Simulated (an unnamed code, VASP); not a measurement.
# Cross-check of TeWS between VASP and the unnamed code, part 3 of 3

Wanted: the spread between two codes on one cell, functional and k mesh. The cell is taken from a series of runs on this material, whose earlier steps may have relaxed, scaled, displaced or heated it; both programs get it as it stands.

VASP 6.6.1 and the unnamed code.

So far: Set-up; the unnamed code: zone-centre phonons, PBEsol, pair 1; VASP: zone-centre phonons, PBEsol, pair 1; Comparison; What the set-up changes.

## 6. VASP: zone-centre phonons, PBEsol, pair 2

Level of this step: PBEsol, no spin polarisation; plane waves and PAW (W, S, Te) (VASP).

Second derivatives magnify differences that forces hide, and they need a tight electronic threshold.

INCAR

```
SYSTEM = TeWS
PREC = Accurate
ENCUT = 600
EDIFF = 1E-08
NELM = 120
ISMEAR = 0
SIGMA = 0.01
LREAL = .FALSE.
ALGO = Normal
GGA = PS
NBANDS = 15
LASPH = .TRUE.
LORBIT = 11
LWAVE = .FALSE.
LCHARG = .FALSE.
ISIF = 2
LDIPOL = .TRUE.
IDIPOL = 3
DIPOL = 0.5 0.5 0.328
LVHAR = .TRUE.
IBRION = 8
GGA_COMPAT = .FALSE.
EFERMI = MIDGAP
NELMDL = -8
KPAR = 2
```

POSCAR

```
TeWS
1.0
    3.2832678053      0.0000000000      0.0000000000
   -1.6416339026      2.8721144715      0.0000000000
    0.0000000000      0.0000000000     30.4000000000
W S Te
1 1 1
Direct
    0.3338204464      0.6676408928      0.3325540157
    0.6663640549      0.3327281097      0.3813566028
    0.6664821654      0.3329643308      0.2696420130
```

KPOINTS

```
Automatic mesh
0
Gamma
9 9 1
0 0 0
```

Potentials, in the order of the species: W, S and Te (PBE family, release 64).

Launch:

```console
mpirun -np 2 vasp_std
```

Numbers of over 12 decimals in the logs are rounded to 6 here.

Output:

```text
[banner, memory and clock lines left out]
running    2 mpi-ranks, on    1 nodes
[...]
[... a notice as in an earlier step ...]

 LDA part: xc-table for (Slater+PW92), standard interpolation
 POSCAR, INCAR and KPOINTS ok, starting setup
[...]
entering main loop
       N       E                     dE             d eps       ncg     rms          rms(c)
DAV:   1     0.137344979707E+03    0.13734E+03   -0.59830E+03   750   0.942E+02
DAV:   2    -0.638518905062E+01   -0.14373E+03   -0.13395E+03  1305   0.156E+02
DAV:   3    -0.236305120643E+02   -0.17245E+02   -0.16803E+02  1072   0.673E+01
DAV:   4    -0.240839833163E+02   -0.45347E+00   -0.45026E+00  1013   0.138E+01
[...]
DAV:  32    -0.229799257718E+02   -0.18520E-07    0.74380E-10   711   0.382E-05    0.108E-05
DAV:  33    -0.229799257848E+02   -0.13013E-07    0.82629E-10   634   0.267E-05    0.950E-06
DAV:  34    -0.229799257862E+02   -0.13315E-08    0.88149E-10   704   0.117E-05
   1 F= -.22979926E+02 E0= -.22979926E+02  d E =0.000000E+00
[...]
RMM:  10    -0.342600923068E-01    0.70193E-07    0.36605E-08  1387   0.235E-05    0.202E-05
RMM:  11    -0.342600608646E-01    0.31442E-07    0.13001E-08  1377   0.931E-06    0.542E-06
RMM:  12    -0.342600517670E-01    0.90977E-08   -0.41659E-09  1328   0.372E-06    0.144E-06
 first order change of Fermi-energy   0.34843E+00
 force on displaced ion       3 direction 2 :  -0.000  -7.142  -0.098
 Linear response progress:
  Degree of freedom:   9/  9
       N       E                     dE             d eps       ncg     rms          rms(c)
RMM:   1    -0.106029656025E+00   -0.10603E+00    0.52749E-02  2090   0.160E+00
RMM:   2    -0.907011076475E-01    0.15329E-01   -0.80699E-03  1296   0.573E-01    0.302E-01
RMM:   3    -0.862802493415E-01    0.44209E-02   -0.16079E-02  1401   0.437E-01    0.219E-01
RMM:   4    -0.848736531252E-01    0.14066E-02   -0.12553E-03  1222   0.171E-01    0.155E-01
[...]
RMM:  18    -0.853435261813E-01    0.57513E-06   -0.91823E-08  1401   0.595E-05    0.943E-06
RMM:  19    -0.853432712295E-01    0.25495E-06   -0.40872E-08  1392   0.335E-05    0.601E-06
RMM:  20    -0.853432648103E-01    0.64192E-08   -0.10731E-08  1338   0.154E-05    0.322E-06
 first order change of Fermi-energy  -0.36554E+00
 force on displaced ion       3 direction 3 :  -0.000  -0.102 -15.798
 Linear response finished
```

Parts of OUTCAR (step 6):

```text
  Total        0.6381875     -0.0161289     -0.1245259     -0.0000000     -0.0004696     -0.0000000
  in kB        3.5667873     -0.0901433     -0.6959670     -0.0000000     -0.0026244     -0.0000000
  external PRESSURE =       0.9268923 kB  Pullay stress =       0.0000000 kB

 POSITION                                       TOTAL-FORCE (eV/Angst)
 -----------------------------------------------------------------------------------
      0.00000      1.91754     10.10964         0.000000      0.000086     -0.012573
      1.64163      0.95563     11.59324        -0.000000     -0.000202     -0.028009
      1.64163      0.95631      8.19712         0.000000      0.000116      0.040582
 -----------------------------------------------------------------------------------
    total drift:                               -0.000000      0.000362     -0.000306

[... 1 part as in an earlier step ...]

[... 1 further part left out ...]
```

## 7. The unnamed code: zone-centre phonons, PBEsol, pair 2

The same cell, functional and mesh now go to the unnamed code, which takes its cutoff from its data sets.

The cell is taken from a series of runs on this material, whose earlier steps may have relaxed, scaled, displaced or heated it; both programs get it as it stands.

input.yaml

```yaml
crystal:
  lattice:
    - [3.2832678053, 0.0, 0.0]
    - [-1.6416339026, 2.8721144715, 0.0]
    - [0.0, 0.0, 30.4]
  atoms:
    - { symbol: W, position: [0.3338204464, 0.6676408928, 0.3325540157] }
    - { symbol: S, position: [0.6663640549, 0.3327281097, 0.3813566028] }
    - { symbol: Te, position: [0.6664821654, 0.3329643308, 0.269642013] }
  periodic: [true, true, false]
kpoints:
  mp_grid: { grid: [9, 9, 1] }
hamiltonian:
  xc: pbesol
  pseudopotentials: { kind: paw, paw: { folder: soft_1 }, xc_functional: pbe }
scf:
  occupations: { method: fixed }
output:
  eigenvalues: true
phonons:
  method: dfpt
```

Launch:

```console
dft run input.yaml --threads 4 --pin off --max-ram 16384MiB --backend cpu --events-out ev --progress --plain --runs-dir out
```

Output:

```text
[...]
Crystal: 3 atoms, lattice volume = 286.670 Å³
Basis set: ecut = 420 eV, 5725 PW (Γ), exchange–correlation on 48×48×432 points (8 copies of the dense FFT grid, shifted against one another)
Bands: 22, of which v1, the nominal top of the filled ones, is band 18 counted from 1 (17 counted from 0)
Symmetry: 2 space group operations
k-points: 25 of 81 (time reversal used)
[...]
k-point 2: bands = [... 14 lower, -7.7944, -7.0148, -6.1202, -5.6982, -3.4125, -2.4092, -2.1367, -1.0778]
  k-point 24: bands = [... 14 lower, -8.6022, -7.9048, -6.8836, -5.7057, -3.6515, -2.4942, -2.0847, -0.8512]
  ° read free of the cell's end (the report's vacuum.weakly_bound_levels)
[...]
ASR residual: 7.012e-5 → 0.000e0 eV/Å²; symmetrization residual: 2.347e-5 eV/Å²
  ASR residual per site (eV/Å²): 7.01e-5 6.13e-5 2.74e-5
  Γ frequencies (cm⁻¹): 0.00 0.00 0.00 152.91 153.44 218.10 319.82 321.95 398.46
[...]
[key lines of the parts left out:]
SCF converged after 14 iterations
Free energy (F): -18045.300362 eV
Fermi energy:    -5.123513 eV
```

Elapsed: 41 s, on 4 threads of Arm Neoverse V2, shared host; peak memory 1 GiB.

## 8. Comparison

What differs besides the data sets and the points named for the pairs above, as far as they apply: the data sets hold 36 valence electrons in the unnamed code (on its PAW soft_1 files) and 18 in VASP. Total energies have different zeros and are not compared.

The two programs side by side:

| quantity | unnamed code | VASP | difference |
| --- | --- | --- | --- |
| frequency 1 of the sorted lists (cm⁻¹) | 0.0 | -26.2 | +26.2 |

That frequency is where the two lists differ most. Here are all the zone-centre modes by rising frequency (cm⁻¹; imaginary ones negative). Three are rigid translations and should lie at zero:

```csv
program,modes
unnamed code,"0.0, 0.0, 0.0, 152.9, 153.4, 218.1, 319.8, 321.9, 398.5"
VASP,"-26.2, 0.0, 0.0, 152.8, 153.4, 217.6, 321.3, 323.5, 418.4"
```

Not compared: the zone-centre modes one by one (VASP has an acoustic mode far from zero). Where the cell holds vacuum, a pressure given here is an average over it and none of the material.

## 9. The unnamed code: zone-centre phonons, PBEsol, pair 3

Second derivatives magnify differences that forces hide, and they need a tight electronic threshold.

The cell is taken from a series of runs on this material, whose earlier steps may have relaxed, scaled, displaced or heated it; both programs get it as it stands.

input.yaml, the sections that differ from step 7:

```yaml
crystal:
  lattice:
    - [3.3164321266, 0.0, 0.0]
    - [-1.6582160633, 2.8433933268, 0.0]
    - [0.0, 0.0, 30.4]
  atoms:
    - { symbol: W, position: [0.3328328114, 0.6656656228, 0.3325542077] }
    - { symbol: S, position: [0.6669734242, 0.3339468483, 0.3813564782] }
    - { symbol: Te, position: [0.6668604311, 0.3337208622, 0.2696419455] }
  periodic: [true, true, false]
# kpoints, hamiltonian, scf, output, phonons: as in step 7
```

Output:

```text
[...]
Crystal: 3 atoms, lattice volume = 286.670 Å³
Basis set: ecut = 420 eV, 5709 PW (Γ), exchange–correlation on 48×48×432 points (8 copies of the dense FFT grid, shifted against one another)
Bands: 22, of which v1, the nominal top of the filled ones, is band 18 counted from 1 (17 counted from 0)
Symmetry: 2 space group operations
k-points: 25 of 81 (time reversal used)
[...]
k-point 2: bands = [... 14 lower, -7.8944, -6.9571, -6.2407, -5.6632, -3.3589, -2.5238, -2.1446, -1.1424]
  k-point 24: bands = [... 14 lower, -8.5791, -7.9607, -6.9041, -5.6611, -3.6258, -2.6277, -2.0464, -0.8795]
  ° read free of the cell's end (the report's vacuum.weakly_bound_levels)
[...]
ASR residual: 1.257e-4 → 0.000e0 eV/Å²; symmetrization residual: 1.465e-5 eV/Å²
  ASR residual per site (eV/Å²): 1.26e-4 6.20e-5 5.51e-5
  Γ frequencies (cm⁻¹): 0.00 0.00 0.00 152.92 153.43 218.10 319.87 321.90 398.46
[...]
[key lines of the parts left out:]
SCF converged after 14 iterations
Free energy (F): -18045.300378 eV
Fermi energy:    -5.123442 eV
```

Elapsed: 41 s, on 4 threads of Arm Neoverse V2, shared host; peak memory 1 GiB.

## 10. VASP: zone-centre phonons, PBEsol, pair 3

The same cell, functional and mesh now go to VASP, with its own data sets.

INCAR is that of step 6.

POSCAR

```
TeWS
1.0
    3.3164321266      0.0000000000      0.0000000000
   -1.6582160633      2.8433933268      0.0000000000
    0.0000000000      0.0000000000     30.4000000000
W S Te
1 1 1
Direct
    0.3328328114      0.6656656228      0.3325542077
    0.6669734242      0.3339468483      0.3813564782
    0.6668604311      0.3337208622      0.2696419455
```

KPOINTS is that of step 6.

Launch:

```console
mpirun -np 2 vasp_std
```

Output:

```text
[... set-up lines as in an earlier step ...]
 entering main loop
       N       E                     dE             d eps       ncg     rms          rms(c)
DAV:   1     0.134778082519E+03    0.13478E+03   -0.59360E+03   750   0.938E+02
DAV:   2    -0.693723449741E+01   -0.14172E+03   -0.13124E+03  1278   0.157E+02
DAV:   3    -0.236623254343E+02   -0.16725E+02   -0.16553E+02  1065   0.680E+01
DAV:   4    -0.240842857291E+02   -0.42196E+00   -0.42013E+00   991   0.136E+01
[...]
DAV:  32    -0.229799484959E+02   -0.20314E-07    0.74177E-10   704   0.391E-05    0.112E-05
DAV:  33    -0.229799485101E+02   -0.14205E-07    0.81747E-10   641   0.279E-05    0.128E-05
DAV:  34    -0.229799485115E+02   -0.14325E-08    0.89105E-10   718   0.120E-05
   1 F= -.22979949E+02 E0= -.22979949E+02  d E =0.000000E+00
 Linear response reoptimize wavefunctions to high precision
DAV:   1    -0.229799485123E+02   -0.77989E-09    0.89319E-10   627   0.677E-06
DAV:   2    -0.229799485122E+02    0.73669E-10    0.89850E-10   760   0.327E-06
 Linear response DOF=           9
 Linear response progress:
[...]
RMM:  10    -0.339383841664E-01    0.64982E-07   -0.95379E-09  1400   0.210E-05    0.169E-05
RMM:  11    -0.339383573382E-01    0.26828E-07    0.33342E-10  1391   0.786E-06    0.555E-06
RMM:  12    -0.339383502203E-01    0.71179E-08   -0.82508E-09  1285   0.320E-06    0.215E-06
 first order change of Fermi-energy  -0.41619E-01
 force on displaced ion       3 direction 2 :   0.000  -7.192   0.106
 Linear response progress:
  Degree of freedom:   9/  9
       N       E                     dE             d eps       ncg     rms          rms(c)
RMM:   1    -0.106024511423E+00   -0.10602E+00    0.52776E-02  2086   0.160E+00
RMM:   2    -0.907019364052E-01    0.15323E-01   -0.80666E-03  1298   0.573E-01    0.302E-01
RMM:   3    -0.862764727388E-01    0.44255E-02   -0.16038E-02  1401   0.437E-01    0.219E-01
RMM:   4    -0.848737645652E-01    0.14027E-02   -0.12551E-03  1222   0.171E-01    0.155E-01
[...]
RMM:  18    -0.853437282634E-01    0.50454E-06   -0.16220E-07  1403   0.536E-05    0.105E-05
RMM:  19    -0.853434692412E-01    0.25902E-06   -0.35252E-08  1385   0.335E-05    0.607E-06
RMM:  20    -0.853434642629E-01    0.49782E-08   -0.27158E-08  1345   0.151E-05    0.342E-06
 first order change of Fermi-energy  -0.35853E+00
 force on displaced ion       3 direction 3 :  -0.000   0.102 -15.797
 Linear response finished
```

From OUTCAR (step 10):

```text
  Total       -0.0096724      0.6314661     -0.1245608      0.0000000      0.0007626      0.0000000
  in kB       -0.0540581      3.5292222     -0.6961619      0.0000000      0.0042619      0.0000000
  external PRESSURE =       0.9263341 kB  Pullay stress =       0.0000000 kB

 POSITION                                       TOTAL-FORCE (eV/Angst)
 -----------------------------------------------------------------------------------
      0.00000      1.89275     10.10965        -0.000000     -0.000004     -0.012889
      1.65822      0.94954     11.59324         0.000000      0.000237     -0.027922
      1.65822      0.94890      8.19712        -0.000000     -0.000233      0.040812
 -----------------------------------------------------------------------------------
    total drift:                               -0.000000      0.000030     -0.000142

[... 1 part as in an earlier step ...]

[... 1 further part left out ...]
```

## 11. Side by side

What differs besides the data sets and the points named for the pairs above, as far as they apply: the data sets hold 36 valence electrons in the unnamed code (on its PAW soft_1 files) and 18 in VASP. Total energies have different zeros and are not compared.

Compared:

```
                              quantity  unnamed  VASP  difference
frequency 1 of the sorted lists (cm⁻¹)     0.0  -26.2       +26.2
```

That frequency is where the two lists differ most. Here are all the zone-centre modes by rising frequency (cm⁻¹; imaginary ones negative). Three are rigid translations and should lie at zero:

```csv
program,modes
unnamed code,"0.0, 0.0, 0.0, 152.9, 153.4, 218.1, 319.9, 321.9, 398.5"
VASP,"-26.2, 0.0, 0.0, 152.8, 153.3, 217.6, 321.3, 323.4, 418.4"
```

Not compared: the zone-centre modes one by one (VASP has an acoustic mode far from zero). Where the cell holds vacuum, a pressure given here is an average over it and none of the material.

## 12. Outcome

```json
{"difference in frequency 1 of the sorted lists (zone-centre phonons, PBEsol, pair 1)": "26 cm⁻¹", "difference in frequency 1 of the sorted lists (zone-centre phonons, PBEsol, pair 2)": "26 cm⁻¹", "difference in frequency 1 of the sorted lists (zone-centre phonons, PBEsol, pair 3)": "26 cm⁻¹"}
```

In words: The difference in frequency 1 of the sorted lists is 26 cm⁻¹ (zone-centre phonons, PBEsol, pair 1). The data sets hold unlike numbers of valence electrons (36 in the unnamed code and 18 in VASP), so part of the differences may come from the potentials. Zone-centre phonons, PBEsol, pair 1, VASP with the data sets W, S and Te_sv_GW: the difference in frequency 1 of the sorted lists goes from 26 to 293 cm⁻¹. What causes the difference of the zone-centre phonons, PBEsol, pair 2 pair stays open here. What causes the difference of the zone-centre phonons, PBEsol, pair 3 pair stays open here. Such differences can come from data sets, numerical settings and the points named under the comparisons, not from the functional's error against experiment.

## A fault in the set-up: the dipole correction in a response run

The input of VASP's phonon run in step 6 combines linear response (IBRION = 8) with the dipole correction (LDIPOL). VASP doesn't warn of that, but in this version the combination can spoil the modes that move atoms along the normal. The modes show it: a free slab can be moved in any direction at no cost, so three of them must be zero, yet only two lie within 10 cm⁻¹ of zero.

The rerun leaves the dipole correction out. Changes to INCAR:

```diff
-LDIPOL = .TRUE.
-IDIPOL = 3
-DIPOL = 0.5 0.5 0.328
-LVHAR = .TRUE.
-KPAR = 2
+KPAR = 4
```

KPAR shares the k points among the ranks. Before and after:

| run | LDIPOL |
| --- | --- |
| first run | on |
| rerun | off |
| finite displacements | on |

The modes in cm⁻¹, with imaginary ones negative and each column sorted, so that a row need not be the same vibration throughout:

| no. | first run | rerun | finite displacements | unnamed code, unchanged |
| --- | --- | --- | --- | --- |
| 1 | -26.2 | 0.0 | 0.0 | 0.0 |
| 2 | 0.0 | 0.0 | 0.0 | 0.0 |
| 3 | 0.0 | 0.0 | 0.0 | 0.0 |
| 4 | 152.8 | 152.9 | 152.8 | 152.9 |
| 5 | 153.4 | 153.4 | 153.3 | 153.4 |
| 6 | 217.6 | 218.8 | 218.7 | 218.1 |
| 7 | 321.3 | 321.3 | 321.3 | 319.8 |
| 8 | 323.5 | 323.5 | 323.4 | 321.9 |
| 9 | 418.4 | 401.6 | 401.6 | 398.5 |

Finite displacements (IBRION = 6) are an independent check, and do work with the dipole correction. Row by row, the rerun and that check differ by at most 0.2 cm⁻¹. Differences are taken before rounding. The first run was on 2 MPI ranks of AMD EPYC 9R45 (Zen 5), shared host. The new runs used another build of VASP 6.6.1, on 4 MPI ranks of AMD EPYC (Zen 4) in a virtual machine, shared host.

The same test was made on these other runs of the study (modes are numbered from the lowest):

| run | quantity | first | rerun |
| --- | --- | --- | --- |
| PBEsol phonon run, W + S + Te, first cell vector 3.316 Å | mode 1 (cm⁻¹) | -26.4 | 0.0 |
|  | mode 9 (cm⁻¹) | 420.9 | 404.1 |
| PBEsol phonon run, W + S + Te_sv_GW, first cell vector 3.316 Å | mode 1 (cm⁻¹) | -293.0 | -1.4 |
|  | mode 6 (cm⁻¹) | 321.9 | 218.2 |
| PBEsol phonon run, W + S + Te, first cell vector 3.316 Å (step 10) | mode 1 (cm⁻¹) | -26.2 | 0.0 |
|  | mode 9 (cm⁻¹) | 418.4 | 401.6 |

The run with the data sets W, S and Te_sv_GW had the dipole correction on too, so the difference in frequency given for it above doesn't measure what the data sets change. Row by row, its rerun and the unnamed code differ by at most 3.3 cm⁻¹.

Row by row, the first run and the rerun differ most at no. 1 (-26.2 against 0.0 cm⁻¹) and no. 9 (418.4 against 401.6 cm⁻¹). Row by row, the rerun and the unnamed code differ by at most 3.2 cm⁻¹. These values supersede the first ones. Other numbers and conclusions that rest on the first run may be off too.

[Lines on the potential files, build, host, timing and source positions are cut from VASP's logs without a mark.]

[Logs are printed without paths, hosts, clocks, repeated set-up lines and the standing remarks that a program may print on its own settings, such as how far it seeks lower states.]

[Hosts, paths, dates, database ids (printed as entryN), source tags and the programs' standing remarks are cut or masked in the printed files.]

[VASP runs that did not converge can be left out without a line of their own.]
